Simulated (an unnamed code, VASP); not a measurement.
# WO3: VASP beside the unnamed code, part 3 of 3

Aim: how closely do two programs agree when they are given the same cell, functional and k mesh? The cell is taken from a series of runs on this material, whose earlier steps may have relaxed, scaled, displaced or heated it; both programs get it as it stands.

VASP 6.6.1 and the unnamed code.

So far: The structure; the unnamed code: zone-centre phonons, PBEsol; VASP: zone-centre phonons, PBEsol.

## (3) VASP: zone-centre phonons, PBEsol (continued)

Level of this step: PBEsol, no spin polarisation; plane waves and PAW (W, O) (VASP).

Numbers of over 12 decimals in the logs are rounded to 6 here.

From OUTCAR (step 3):

```text
ion  position               nearest neighbor table
   1  0.000  0.000  0.000-   2 1.90   3 1.90   4 1.90   2 1.90   3 1.90   4 1.90
   2  0.000  0.000  0.500-   1 1.90   1 1.90
   3  0.000  0.500  0.000-   1 1.90   1 1.90
   4  0.500  0.000  0.000-   1 1.90   1 1.90

  LATTYP: Found a simple cubic cell.
 ALAT       =     3.7961877890

 Subroutine GETGRP returns: Found 48 space group operations
 (whereof 48 operations were pure point group operations)

The static configuration has the point symmetry O_h .

 Found     35 irreducible k-points:

   k-points           NKPTS =     35   k-points in BZ     NKDIM =     35   number of bands    NBANDS=     18

   dimension x,y,z NGX =    30 NGY =   30 NGZ =   30
   dimension x,y,z NGXF=    60 NGYF=   60 NGZF=   60

   ENCUT  =  600.0 eV  44.10 Ry    6.64 a.u.   7.58  7.58  7.58*2*pi/ulx,y,z

   NELECT =      24.0000    total number of electrons

 k-points in reciprocal lattice and weights: Automatic mesh
   0.00000000  0.00000000  0.00000000       0.002
   0.12500000  0.00000000  0.00000000       0.012
   0.25000000  0.00000000  0.00000000       0.012
   0.37500000  0.00000000  0.00000000       0.012
   0.50000000  0.00000000  0.00000000       0.006
   0.12500000  0.12500000  0.00000000       0.023
   0.25000000  0.12500000  0.00000000       0.047
   0.37500000  0.12500000  0.00000000       0.047
   0.50000000  0.12500000  0.00000000       0.023
[...]
0.50000000  0.50000000  0.37500000       0.012
   0.50000000  0.50000000  0.50000000       0.002

 average (electrostatic) potential at core
       1 -45.8133       2 -73.6819       3 -73.6819       4 -73.6819

  Total        0.8136779      0.8136779      0.8136779     -0.0000000     -0.0000000      0.0000000
  in kB       23.8297817     23.8297817     23.8297817     -0.0000000     -0.0000000      0.0000000
  external PRESSURE =      23.8297817 kB  Pullay stress =       0.0000000 kB

  energy-cutoff  :      600.00
  volume of cell :       54.71
      direct lattice vectors                 reciprocal lattice vectors
     3.796187789  0.000000000  0.000000000     0.263422163  0.000000000  0.000000000
     0.000000000  3.796187789  0.000000000     0.000000000  0.263422163  0.000000000
     0.000000000  0.000000000  3.796187789     0.000000000  0.000000000  0.263422163

 POSITION                                       TOTAL-FORCE (eV/Angst)
 -----------------------------------------------------------------------------------
      0.00000      0.00000      0.00000         0.000000      0.000000      0.000000
      0.00000      0.00000      1.89809         0.000000      0.000000      0.000000
      0.00000      1.89809      0.00000         0.000000      0.000000      0.000000
      1.89809      0.00000      0.00000         0.000000      0.000000      0.000000
 -----------------------------------------------------------------------------------
    total drift:                                0.000000      0.000000      0.000000

 MACROSCOPIC STATIC DIELECTRIC TENSOR (including local field effects in DFT)
 ------------------------------------------------------
          10.944259    -0.000000     0.000000
          -0.000000    10.944259    -0.000000
          -0.000000    -0.000000    10.944259
 ------------------------------------------------------

 PIEZOELECTRIC TENSOR (including local field effects)  for field in x, y, z        (C/m^2)
          XX          YY          ZZ          XY          YZ          ZX
  --------------------------------------------------------------------------------
  x     0.00000     0.00000     0.00000     0.00000     0.00000     0.00000
  y     0.00000     0.00000     0.00000     0.00000     0.00000     0.00000
  z     0.00000     0.00000     0.00000     0.00000     0.00000     0.00000

 BORN EFFECTIVE CHARGES (including local field effects) (in |e|, cummulative output)
 ---------------------------------------------------------------------------------
 ion    1
    1    14.27596     0.00000     0.00000
    2     0.00000    14.27596     0.00000
    3     0.00000     0.00000    14.27596
 ion    2
    1    -1.93258    -0.00000    -0.00000
    2     0.00000    -1.93258    -0.00000
    3    -0.00000    -0.00000   -10.41080
 ion    3
    1    -1.93258     0.00000     0.00000
    2     0.00000   -10.41080     0.00000
    3     0.00000    -0.00000    -1.93258
 ion    4
    1   -10.41080     0.00000     0.00000
    2     0.00000    -1.93258     0.00000
    3    -0.00000     0.00000    -1.93258

 Eigenvectors and eigenvalues of the dynamical matrix
 ----------------------------------------------------

   1 f  =   17.807044 THz   111.884956 2PiTHz  593.979046 cm-1    73.643983 meV
             X         Y         Z           dx          dy          dz
      0.000000  0.000000  0.000000    -0.006729    0.001836   -0.000000
      0.000000  0.000000  1.898094     0.401326   -0.109507   -0.000000
      0.000000  1.898094  0.000000     0.401326    0.212856   -0.000000
      1.898094  0.000000  0.000000    -0.780087   -0.109507   -0.000000

   2 f  =   17.807044 THz   111.884956 2PiTHz  593.979046 cm-1    73.643983 meV
             X         Y         Z           dx          dy          dz
      0.000000  0.000000  0.000000     0.001836    0.006729   -0.000000
      0.000000  0.000000  1.898094    -0.109507   -0.401326    0.000000
      0.000000  1.898094  0.000000    -0.109507    0.780087   -0.000000
      1.898094  0.000000  0.000000     0.212856   -0.401326   -0.000000

   3 f  =   17.807044 THz   111.884956 2PiTHz  593.979046 cm-1    73.643983 meV
             X         Y         Z           dx          dy          dz
      0.000000  0.000000  0.000000    -0.000000    0.000000    0.006975
      0.000000  0.000000  1.898094     0.000000    0.000000    0.808606
      0.000000  1.898094  0.000000     0.000000   -0.000000   -0.415998
      1.898094  0.000000  0.000000    -0.000000    0.000000   -0.415998

   4 f  =    6.546247 THz    41.131284 2PiTHz  218.359301 cm-1    27.073091 meV
             X         Y         Z           dx          dy          dz
      0.000000  0.000000  0.000000    -0.000000   -0.000000   -0.000000
      0.000000  0.000000  1.898094     0.010839   -0.136232   -0.000000
      0.000000  1.898094  0.000000    -0.010839   -0.000000    0.693775
      1.898094  0.000000  0.000000    -0.000000    0.136232   -0.693775

   5 f  =    6.546247 THz    41.131284 2PiTHz  218.359301 cm-1    27.073091 meV
             X         Y         Z           dx          dy          dz
      0.000000  0.000000  0.000000     0.000000    0.000000    0.000000
      0.000000  0.000000  1.898094     0.689931   -0.149608    0.000000
      0.000000  1.898094  0.000000    -0.689931    0.000000   -0.040156
      1.898094  0.000000  0.000000     0.000000    0.149608    0.040156

   6 f  =    6.546247 THz    41.131284 2PiTHz  218.359301 cm-1    27.073091 meV
             X         Y         Z           dx          dy          dz
      0.000000  0.000000  0.000000    -0.000000   -0.000000    0.000000
      0.000000  0.000000  1.898094    -0.154524   -0.677538    0.000000
      0.000000  1.898094  0.000000     0.154524   -0.000000   -0.130629
      1.898094  0.000000  0.000000    -0.000000    0.677538    0.130629

   7 f  =    0.006130 THz     0.038517 2PiTHz    0.204480 cm-1     0.025352 meV
             X         Y         Z           dx          dy          dz
      0.000000  0.000000  0.000000     0.057629   -0.017870   -0.888086
      0.000000  0.000000  1.898094     0.017035   -0.005282   -0.262449
      0.000000  1.898094  0.000000     0.017035   -0.005281   -0.262517
      1.898094  0.000000  0.000000     0.017031   -0.005282   -0.262517

   8 f  =    0.006130 THz     0.038517 2PiTHz    0.204480 cm-1     0.025352 meV
             X         Y         Z           dx          dy          dz
      0.000000  0.000000  0.000000    -0.219161   -0.862725    0.003138
      0.000000  0.000000  1.898094    -0.064784   -0.255020    0.000927
      0.000000  1.898094  0.000000    -0.064784   -0.254955    0.000928
      1.898094  0.000000  0.000000    -0.064767   -0.255020    0.000928

   9 f  =    0.006130 THz     0.038517 2PiTHz    0.204480 cm-1     0.025352 meV
             X         Y         Z           dx          dy          dz
      0.000000  0.000000  0.000000    -0.860804    0.218454   -0.060254
      0.000000  0.000000  1.898094    -0.254452    0.064575   -0.017806
      0.000000  1.898094  0.000000    -0.254452    0.064558   -0.017811
      1.898094  0.000000  0.000000    -0.254387    0.064575   -0.017811

  10 f/i=    8.004885 THz    50.296177 2PiTHz  267.014228 cm-1    33.105530 meV
             X         Y         Z           dx          dy          dz
      0.000000  0.000000  0.000000    -0.007926    0.004118   -0.455560
      0.000000  0.000000  1.898094     0.008830   -0.004588    0.526168
      0.000000  1.898094  0.000000     0.008830   -0.004756    0.507557
      1.898094  0.000000  0.000000     0.009154   -0.004588    0.507557

  11 f/i=    8.004885 THz    50.296177 2PiTHz  267.014228 cm-1    33.105530 meV
             X         Y         Z           dx          dy          dz
      0.000000  0.000000  0.000000    -0.453907   -0.039073    0.007544
      0.000000  0.000000  1.898094     0.505715    0.043532   -0.008713
      0.000000  1.898094  0.000000     0.505715    0.045129   -0.008405
      1.898094  0.000000  0.000000     0.524258    0.043532   -0.008405

  12 f/i=    8.004885 THz    50.296177 2PiTHz  267.014228 cm-1    33.105530 meV
             X         Y         Z           dx          dy          dz
      0.000000  0.000000  0.000000    -0.038997    0.453951    0.004782
      0.000000  0.000000  1.898094     0.043448   -0.505764   -0.005523
      0.000000  1.898094  0.000000     0.043448   -0.524309   -0.005328
      1.898094  0.000000  0.000000     0.045041   -0.505764   -0.005328

 MACROSCOPIC STATIC DIELECTRIC TENSOR IONIC CONTRIBUTION
 ------------------------------------------------------
           6.923067    -0.000000    -0.000000
          -0.000000     6.923067     0.000000
          -0.000000    -0.000000     6.923067
 ------------------------------------------------------

 ELASTIC MODULI CONTR FROM IONIC RELAXATION (kBar)
 Direction    XX          YY          ZZ          XY          YZ          ZX
 --------------------------------------------------------------------------------
 XX           0.0000      0.0000      0.0000      0.0000      0.0000      0.0000
 YY           0.0000      0.0000      0.0000      0.0000      0.0000      0.0000
 ZZ           0.0000      0.0000      0.0000      0.0000      0.0000      0.0000
 XY           0.0000      0.0000      0.0000      0.0000      0.0000      0.0000
 YZ           0.0000      0.0000      0.0000      0.0000      0.0000      0.0000
 ZX           0.0000      0.0000      0.0000      0.0000      0.0000      0.0000
 --------------------------------------------------------------------------------

 PIEZOELECTRIC TENSOR IONIC CONTR  for field in x, y, z        (C/m^2)
          XX          YY          ZZ          XY          YZ          ZX
  --------------------------------------------------------------------------------
  x     0.00000     0.00000     0.00000     0.00000     0.00000     0.00000
  y     0.00000     0.00000     0.00000     0.00000     0.00000     0.00000
  z     0.00000     0.00000     0.00000     0.00000     0.00000     0.00000
```

This run has no spin polarisation, so a moment on W, if there is one, isn't seen. The dielectric response converges more slowly with the mesh than energies do, so tensor and charges may still move on a finer one. With imaginary modes the cell is no minimum, so the ionic parts of its dielectric, piezoelectric and elastic tensors have no meaning. The PAW data sets were made with PBE, which is usual practice but a small mismatch for other functionals. The data set W keeps the semicore shell frozen, which is cheaper and a little less accurate.

## (4) Differences

Known differences besides the potentials themselves: fixed occupations in the unnamed code, narrow Gaussian smearing in VASP; VASP's response is taken on the typed mesh, the unnamed code refines its own for the field response alone; the data sets hold 32 valence electrons in the unnamed code (on its default PAW (the set named soft_2) files) and 24 in VASP; the cutoff is 420 eV in the unnamed code and 600 eV in VASP; the unnamed code makes its cores anew for this functional, VASP keeps those of its PBE data sets. Total energies have different zeros and are not compared.

Compared:

```
                                                   quantity  unnamed   VASP  difference
                                                      ε∞ xx    9.22   10.94    -15.74 %
                                                      ε∞ yy    9.22   10.94    -15.74 %
                                                      ε∞ zz    9.22   10.94    -15.74 %
               Born charge of W1 (mean of the diagonal) (e)   13.22   14.28       -1.05
               Born charge of O2 (mean of the diagonal) (e)   -4.41   -4.76       +0.35
optical mode 1 to 3 (imaginary, printed as negative) (cm⁻¹)  -278.4  -267.0       -11.3
                                 optical mode 4 to 6 (cm⁻¹)   222.8   218.4     +2.05 %
                                 optical mode 7 to 9 (cm⁻¹)   575.9   594.0     -3.05 %
```

Modes are paired by rising frequency, not by their patterns, so a pair may set unlike modes beside each other; they are those without the splitting of longitudinal modes.

## (5) Other set-ups

Further runs change the set-up of one program: the unnamed code's method, potentials or start, or VASP's data sets, cutoff or form of LDA. The table gives the unnamed code less VASP for each quantity, since a change that brings one quantity closer may part another.

```
                               run  ε∞ xx (%)  ε∞ yy (%)  ε∞ zz (%)  optical mode 1 to 3 (imaginary, printed as negative) (cm⁻¹)  optical mode 4 to 6 (%)  optical mode 7 to 9 (%)
                          as above        -16        -16        -16                                                          -11                      2.0                     -3.1
VASP with the data sets W_sv and O       -6.6       -6.6       -6.6                                                          -33                     0.28                     -3.7
```

## (6) What came out

```
difference in ε∞ xx (zone-centre phonons, PBEsol) : -16 %
```

In words: The difference in ε∞ xx is -16 % (zone-centre phonons, PBEsol), beyond the 5 % picked in this series as the mark of a large difference. The data sets hold unlike numbers of valence electrons (32 in the unnamed code and 24 in VASP), so part of the differences may come from the potentials. Zone-centre phonons, PBEsol, VASP with the data sets W_sv and O: the difference in ε∞ xx goes from -16 to -6.6 %; the difference in ε∞ yy goes from -16 to -6.6 %; the difference in ε∞ zz goes from -16 to -6.6 %; the difference in optical mode 1 to 3 (imaginary, printed as negative) goes from -11 to -33 cm⁻¹; the difference in optical mode 4 to 6 goes from 2.0 to 0.28 %. Such differences can come from data sets, numerical settings and the points named under the comparisons, not from the functional's error against experiment.

## Rerun: too coarse a k mesh for the dielectric tensor

The dielectric tensor of VASP's phonon run of WO3 at PBEsol with W + O comes from a 8×8×8 mesh. It converges far more slowly with the k mesh than the energy does, because the transitions with the least energy weigh most and often lie in a small part of the zone. VASP doesn't warn of that, so only denser meshes can show it.

The rerun has a denser mesh (without the modes, to save time). Changes to INCAR:

```diff
-IBRION = 8
-KPAR = 2
+KPAR = 8
```

KPOINTS:

```
Automatic mesh
0
Gamma
24 24 24
0 0 0
```

KPAR shares the k points among the ranks. The runs side by side:

| run | k mesh | ε∞ xx | Born charge xx of the first W (e) | Born charge xx of the first O (e) | Born charge zz of the first O (e) |
| --- | --- | --- | --- | --- | --- |
| first run | 8×8×8 | 10.944 | 14.276 | -1.933 | -10.411 |
| the same again | 8×8×8 | 10.944 | 14.276 | -1.933 | -10.411 |
| test | 12×12×12 | 10.079 | 13.791 | -1.842 | -10.106 |
| test | 16×16×16 | 9.962 | 13.739 | -1.832 | -10.074 |
| rerun | 24×24×24 | 9.941 | 13.732 | -1.831 | -10.069 |

The last step of the series changes these results by at most 0.021 in ε∞ and 0.008 e, which is about how well the rerun is converged in this setting. The first run was on 2 MPI ranks of AMD EPYC 9R45 (Zen 5), shared host. The new runs used another build of VASP 6.6.1, on 8 MPI ranks of AMD EPYC (Zen 3) in a virtual machine, shared host.

The same test was made on these other runs of the study:

| run | quantity | first | rerun |
| --- | --- | --- | --- |
| PBEsol phonon run, W_sv + O, rerun on 16×16×16 | ε∞ xx | 9.877 | 9.246 |

ε∞ xx goes from 10.944 to 9.941 (-9.2 %), the Born charge xx of the first W goes from 14.276 to 13.732 e (-3.8 %) and the Born charge xx of the first O goes from -1.933 to -1.831 e (-5.3 %). The new values replace the first ones. Whatever else rests on the first run is still printed as it gave it, and may be off too.

Beside the unnamed code, whose run is unchanged and keeps its own mesh (differences are the unnamed code less VASP):

| quantity | unnamed code | VASP, first | VASP, rerun | difference, first | difference, rerun |
| --- | --- | --- | --- | --- | --- |
| ε∞ xx, PBEsol phonon run, W + O | 9.221 | 10.944 | 9.941 | -1.723 | -0.720 |
| mean Born charge of the first W (e), PBEsol phonon run, W + O | 13.222 | 14.276 | 13.732 | -1.054 | -0.510 |
| mean Born charge of the first O (e), PBEsol phonon run, W + O | -4.407 | -4.759 | -4.577 | +0.351 | +0.170 |

The rerun lies closer to the unnamed code in every row, so VASP's set-up was at least part of the first difference there.

[Lines on the potential files, build, host, timing and source positions are cut from VASP's logs without a mark.]

[Logs are printed without paths, hosts, clocks, repeated set-up lines and the standing remarks that a program may print on its own settings, such as how far it seeks lower states.]

[Hosts, paths, dates, database ids (printed as entryN), source tags and the programs' standing remarks are cut or masked in the printed files.]

[VASP runs that did not converge can be left out without a line of their own.]
